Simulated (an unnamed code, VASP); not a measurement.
Si4Se3: VASP beside the unnamed code

```
Si Se
1.0
     5.37006    0.00000    0.00000
     0.00000    5.37006    0.00000
     0.00000    0.00000    5.37006
Si Se
4 3
Direct
  0.72069 0.72069 0.72069
  0.27931 0.27931 0.72069
  0.27931 0.72069 0.27931
  0.72069 0.27931 0.27931
  0.00000 0.00000 0.50000
  0.50000 0.00000 0.00000
  0.00000 0.50000 0.00000
```

Change from the starting cell: species swapped into the Ge3As4 type (P-43m, No. 215).

Alike in both runs: task relaxation of cell and atoms; functional PBE; k mesh 3 × 3 × 3; occupations gaussian, width 0.2 eV; no spin polarisation.

```csv
,VASP,unnamed code
version,VASP 6.6.1,unnamed code
potentials or method,"VASP PAW PBE potentials, release 64 (Si, Se), cutoff 500 eV","scalar-relativistic, plane waves, PAW"
valence electrons in the cell,34,64
```

```csv
,VASP,unnamed code,unnamed code less VASP
"gap on the k mesh at the Fermi level, each at its own relaxed structure (eV)",none,none,-
relaxed volume (Å³/atom),19.90,20.13,+0.230
relaxed cell length with the largest relative difference (Å),5.183,5.203,+0.0199
```

A gap of «none» marks a metal or a gap that the smearing closes. VASP's potentials hold 34 valence electrons a cell and the unnamed code's 64, so a difference there can come from the potentials and not from the codes.

The k mesh is coarse, so the values compare programs but aren't converged. Noted on VASP's run: too few bands were computed for a metal, which may touch its energy and stress.

Run times:

- unnamed code: 40 s of wall time on 1 thread of an Intel Xeon at 2.5 GHz (Skylake/Cascade Lake), started by `dft run input.yaml --threads 1 --pin off --max-ram 2560MiB --backend cpu --events-out ev --progress --plain --runs-dir out`.

Each run was timed once on a shared host, so it is rough. The unnamed code's time covers its whole relaxation, of 7 steps. The unnamed code was a development build.

A second look at the settings:

The output of the VASP run above holds a warning:

```
Your highest band is occupied at some k-points! Unless you are
performing a calculation for an insulator or semiconductor, without
unoccupied bands, you have included TOO FEW BANDS!! Please increase
the parameter NBANDS in file INCAR to ensure that the highest band
is unoccupied at all k-points. It is always recommended to include
a few unoccupied bands to accelerate the convergence of
molecular-dynamics runs (even for insulators or semiconductors),
since the presence of unoccupied bands improves wavefunction
prediction and helps to suppress 'band-crossings'.
```

With 21 bands the highest one wasn't always empty. A run without an empty band can't tell whether further states should be occupied, and if they should, its results are off.

So the calculation was run again with this line in the INCAR, and nothing else changed:

```
NBANDS = 30
```

The warning no longer appears.

|  | first run | second run |
| --- | --- | --- |
| relaxed volume per atom (Å³) | 19.90 | 20.30 |
| relaxed length of the first cell vector (Å) | 5.183 | 5.219 |

With the change the relaxed volume per atom grows by 0.40 Å³ (2.0 %). A relaxation stops anywhere within its force threshold, so in a soft cell part of that change may come from there. As far as this setting goes, the second run's values are the better ones. The other settings and the input cell are as before, and weren't tested.

Both runs used VASP 6.6.1, the later one in a build with local bug fixes that don't change this comparison.
